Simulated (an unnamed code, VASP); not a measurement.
# Cross-check of TePtS between VASP and the unnamed code, part 3 of 3

Aim: how closely do two programs agree when they are given the same cell, functional and k mesh? The cell is taken from a series of runs on this material, whose earlier steps may have relaxed, scaled, displaced or heated it; both programs get it as it stands.

VASP 6.6.1 and the unnamed code.

So far: VASP: zone-centre phonons, PBE, pair 1; the unnamed code: zone-centre phonons, PBE, pair 1; Differences; the unnamed code: zone-centre phonons, PBE, pair 2; VASP: zone-centre phonons, PBE, pair 2; Comparison.

## 8. The unnamed code: zone-centre phonons, PBE, pair 3

Level of this step: the unnamed code beside VASP: Kohn-Sham DFT, plane waves, PBE (unnamed code).

Second derivatives magnify differences that forces hide, and they need a tight electronic threshold.

The cell is taken from a series of runs on this material, whose earlier steps may have relaxed, scaled, displaced or heated it; both programs get it as it stands.

input.yaml reads:

```yaml
crystal:
  lattice:
    - [3.7725913148, 0.0, 0.0]
    - [-1.8862956574, 3.300161532, 0.0]
    - [0.0, 0.0, 30.0]
  atoms:
    - { symbol: Pt, position: [-0.0002413783, -0.0004827566, 0.3350338005] }
    - { symbol: S, position: [0.332442525, 0.66488505, 0.374892561] }
    - { symbol: Te, position: [0.6677988533, 0.3355977066, 0.2867403051] }
  periodic: [true, true, false]
kpoints:
  mp_grid: { grid: [9, 9, 1] }
hamiltonian:
  xc: pbe
  pseudopotentials: { kind: paw, paw: { folder: soft_1 } }
scf:
  occupations: { method: fixed }
output:
  eigenvalues: true
phonons:
  method: dfpt
```

The run is started by

```bash
$ dft run input.yaml --threads 4 --pin off --max-ram 16384MiB --backend cpu --events-out ev --progress --plain --runs-dir out
```

Numbers of over 12 decimals in the logs are rounded to 6 here.

The log of the run:

```text
[...]
Crystal: 3 atoms, lattice volume = 373.505 Å³
Basis set: ecut = 420 eV, 7297 PW (Γ), exchange–correlation on 54×54×432 points (8 copies of the dense FFT grid, shifted against one another)
Bands: 24, of which v1, the nominal top of the filled ones, is band 20 counted from 1 (19 counted from 0)
Symmetry: 2 space group operations
k-points: 25 of 81 (time reversal used)
[...]
k-point 2: bands = [... 16 lower, -7.8468, -6.3603, -5.8739, -5.6467, -4.3823, -3.1073, -0.7183, -0.2441]
  k-point 24: bands = [... 16 lower, -7.9473, -7.2925, -7.0604, -5.8847, -4.3954, -3.5347, -0.2636, 0.5608]
  ° read free of the cell's end (the report's vacuum.weakly_bound_levels)
[...]
ASR residual: 1.398e-4 → 0.000e0 eV/Å²; symmetrization residual: 1.417e-5 eV/Å²
  ASR residual per site (eV/Å²): 1.40e-4 4.03e-5 4.81e-5
  Γ frequencies (cm⁻¹): 0.00 0.00 0.00 167.23 167.59 177.86 242.20 246.31 287.40
[...]
[key lines of the parts left out:]
SCF converged after 17 iterations
Free energy (F): -20407.647776 eV
Fermi energy:    -5.499647 eV
```

Wall time 78 s (4 threads of Arm Neoverse V1, shared host); peak memory 1.3 GiB.

## 9. VASP: zone-centre phonons, PBE, pair 3

The same cell, functional and mesh now go to VASP, with its own data sets.

INCAR reads:

```
SYSTEM = TePtS
PREC = Accurate
ENCUT = 500
EDIFF = 1E-08
NELM = 120
ISMEAR = 0
SIGMA = 0.01
LREAL = .FALSE.
ALGO = Normal
GGA = PE
NBANDS = 17
LASPH = .TRUE.
LORBIT = 11
LWAVE = .FALSE.
LCHARG = .FALSE.
ISIF = 2
LDIPOL = .TRUE.
IDIPOL = 3
DIPOL = 0.5 0.5 0.332
LVHAR = .TRUE.
IBRION = 8
GGA_COMPAT = .FALSE.
EFERMI = MIDGAP
NELMDL = -8
KPAR = 2
```

POSCAR reads:

```
TePtS
1.0
    3.7725913148      0.0000000000      0.0000000000
   -1.8862956574      3.3001615320      0.0000000000
    0.0000000000      0.0000000000     30.0000000000
Pt S Te
1 1 1
Direct
    0.9997586217      0.9995172434      0.3350338005
    0.3324425250      0.6648850500      0.3748925610
    0.6677988533      0.3355977066      0.2867403051
```

KPOINTS reads:

```
Automatic mesh
0
Gamma
9 9 1
0 0 0
```

Potentials, in the order of the species: Pt, S and Te (PBE family, release 64).

The run is started by

```bash
$ mpirun -np 2 vasp_std
```

The log of the run:

```text
[... set-up lines as in an earlier step ...]
 entering main loop
       N       E                     dE             d eps       ncg     rms          rms(c)
DAV:   1     0.166957611115E+03    0.16696E+03   -0.64338E+03   850   0.861E+02
DAV:   2     0.403131776727E+01   -0.16293E+03   -0.15429E+03  1448   0.154E+02
DAV:   3    -0.149078910807E+02   -0.18939E+02   -0.18823E+02  1095   0.666E+01
DAV:   4    -0.152424531336E+02   -0.33456E+00   -0.33406E+00  1118   0.108E+01
[...]
DAV:  28    -0.141972587928E+02   -0.76403E-07   -0.27407E-10   861   0.827E-05    0.429E-05
DAV:  29    -0.141972588376E+02   -0.44736E-07   -0.57897E-11   803   0.536E-05    0.205E-05
DAV:  30    -0.141972588468E+02   -0.92430E-08    0.25765E-10   861   0.227E-05
   1 F= -.14197259E+02 E0= -.14197259E+02  d E =0.000000E+00
 Linear response reoptimize wavefunctions to high precision
DAV:   1    -0.141972588561E+02   -0.92919E-08    0.24134E-10   789   0.188E-05
DAV:   2    -0.141972588562E+02   -0.51841E-10    0.29823E-10   923   0.470E-06
 Linear response DOF=           9
 Linear response progress:
[...]
RMM:   9    -0.401181066075E-01    0.11806E-06    0.56019E-09  1543   0.212E-04    0.964E-05
RMM:  10    -0.401180720536E-01    0.34554E-07   -0.11836E-09  1555   0.717E-05    0.479E-05
RMM:  11    -0.401180689141E-01    0.31395E-08   -0.22387E-08  1536   0.534E-05    0.763E-06
 first order change of Fermi-energy   0.77979E-01
 force on displaced ion       3 direction 2 :  -0.000  -8.444   0.033
 Linear response progress:
  Degree of freedom:   9/  9
       N       E                     dE             d eps       ncg     rms          rms(c)
RMM:   1    -0.794997568398E-01   -0.79500E-01    0.28407E-02  2340   0.119E+00
RMM:   2    -0.753106781628E-01    0.41891E-02   -0.29424E-03  1517   0.328E-01    0.237E-01
RMM:   3    -0.736518012552E-01    0.16589E-02   -0.14294E-02  1592   0.438E-01    0.244E-01
RMM:   4    -0.711969506185E-01    0.24549E-02   -0.18044E-03  1497   0.187E-01    0.894E-02
[...]
RMM:  25    -0.714520860390E-01   -0.12967E-07    0.11518E-08  1478   0.152E-05    0.355E-07
RMM:  26    -0.714520971989E-01   -0.11160E-07    0.48402E-09  1493   0.152E-05    0.157E-07
RMM:  27    -0.714520997937E-01   -0.25948E-08    0.79418E-09  1505   0.151E-05    0.606E-08
 first order change of Fermi-energy   0.12740E-01
 force on displaced ion       3 direction 3 :   0.000   0.034  -9.729
 Linear response finished
```

Hardware: 2 MPI ranks of Intel Xeon Platinum 8259CL at 2.50GHz (Skylake/Cascade Lake), shared host.

Parts of OUTCAR (step 9):

```text
  Total        0.3745188      0.0017271     -0.0999563      0.0000000      0.0007914      0.0000000
  in kB        1.6065269      0.0074084     -0.4287701      0.0000000      0.0033948      0.0000000
  external PRESSURE =       0.3950551 kB  Pullay stress =       0.0000000 kB

 POSITION                                       TOTAL-FORCE (eV/Angst)
 -----------------------------------------------------------------------------------
      1.88630      3.29857     10.05101         0.000000     -0.000116     -0.001449
     -0.00000      2.19423     11.24678         0.000000      0.000364     -0.029698
      1.88630      1.10753      8.60221         0.000000     -0.000248      0.031147
 -----------------------------------------------------------------------------------
    total drift:                               -0.000000      0.000088     -0.000310

[... 1 part as in an earlier step ...]

[... 1 further part left out ...]
```

## 10. Differences

What differs besides the data sets and the points named for the pairs above, as far as they apply: the data sets hold 40 valence electrons in the unnamed code (on its PAW soft_1 files) and 22 in VASP. Total energies have different zeros and are not compared.

Both answers:

```
             quantity  unnamed  VASP  difference
optical mode 1 (cm⁻¹)   167.2  166.7     +0.31 %
optical mode 2 (cm⁻¹)   167.6  167.1     +0.29 %
optical mode 3 (cm⁻¹)   177.9  177.1     +0.41 %
optical mode 4 (cm⁻¹)   242.2  241.2     +0.41 %
optical mode 5 (cm⁻¹)   246.3  245.3     +0.43 %
optical mode 6 (cm⁻¹)   287.4  288.5     -0.39 %
```

Modes are paired by rising frequency, not by their patterns, so a pair may set unlike modes beside each other; they are those without the splitting of longitudinal modes. With vacuum in the cell, a pressure given here is an average over mostly empty space and none of the material.

## 11. What came out

| Quantity | Value |
| --- | --- |
| r.m.s. difference of the optical zone-centre modes, each program's sorted by frequency (zone-centre phonons, PBE, pair 1) | 0.87 cm⁻¹ |
| r.m.s. difference of the optical zone-centre modes, each program's sorted by frequency (zone-centre phonons, PBE, pair 2) | 0.87 cm⁻¹ |
| r.m.s. difference of the optical zone-centre modes, each program's sorted by frequency (zone-centre phonons, PBE, pair 3) | 0.86 cm⁻¹ |

What this shows: The r.m.s. difference of the optical zone-centre modes, each program's sorted by frequency is 0.87 cm⁻¹ (zone-centre phonons, PBE, pair 1). The data sets hold unlike numbers of valence electrons (40 in the unnamed code and 22 in VASP), so part of the differences comes from the potentials. How closely two codes agree says nothing of how well the functional describes the real material.

## Rerun: the dipole correction in a response run

Steps 2 and 6, named below, aren't in this part.

The input of VASP's phonon run in step 2 combines linear response (IBRION = 8) with the dipole correction (LDIPOL). VASP doesn't warn of that, but in this version the combination can spoil the modes that move atoms along the normal.

The rerun leaves the dipole correction out. Changes to INCAR:

```diff
-LDIPOL = .TRUE.
-IDIPOL = 3
-DIPOL = 0.5 0.5 0.332
-LVHAR = .TRUE.
-KPAR = 2
+KPAR = 8
```

KPAR shares the k points among the ranks. The runs side by side:

| run | LDIPOL |
| --- | --- |
| first run | on |
| rerun | off |
| finite displacements | on |

The modes in cm⁻¹, with imaginary ones negative and each column sorted, so that a row need not be the same vibration throughout:

| no. | first run | rerun | finite displacements |
| --- | --- | --- | --- |
| 1 | -4.6 | 0.0 | 0.0 |
| 2 | 0.0 | 0.0 | 0.0 |
| 3 | 0.0 | 0.0 | 0.0 |
| 4 | 166.6 | 166.6 | 166.6 |
| 5 | 167.2 | 167.3 | 167.2 |
| 6 | 177.0 | 177.8 | 177.6 |
| 7 | 242.5 | 242.6 | 242.5 |
| 8 | 250.4 | 250.4 | 250.5 |
| 9 | 290.7 | 289.1 | 289.2 |

Finite displacements (IBRION = 6) are an independent check, and do work with the dipole correction. Row by row, the rerun and that check differ by at most 0.2 cm⁻¹. The first run was on 2 MPI ranks of Intel Xeon Platinum 8259CL at 2.50GHz (Skylake/Cascade Lake), shared host. The new runs used another build of VASP 6.6.1, on 8 MPI ranks of AMD EPYC (Zen 3) in a virtual machine, shared host.

Other runs of this study shared this setting, and were rerun too (modes are numbered from the lowest):

| run | quantity | first | rerun |
| --- | --- | --- | --- |
| PBE phonon run, first cell vector 3.773 Å (step 6) | mode 1 (cm⁻¹) | -4.6 | -0.1 |
|  | mode 9 (cm⁻¹) | 290.6 | 289.1 |
| PBE phonon run, first cell vector 3.773 Å (step 9) | mode 1 (cm⁻¹) | -4.4 | 0.0 |
|  | mode 9 (cm⁻¹) | 288.5 | 287.0 |

Row by row, the first run and the rerun differ by at most 4.6 cm⁻¹. The other numbers above are still those of the first settings.

[Lines on the potential files, build, host, timing and source positions are cut from VASP's logs without a mark.]

[Logs are printed without paths, hosts, clocks, repeated set-up lines and the standing remarks that a program may print on its own settings, such as how far it seeks lower states.]

[Hosts, paths, dates, database ids (printed as entryN), source tags and the programs' standing remarks are cut or masked in the printed files.]
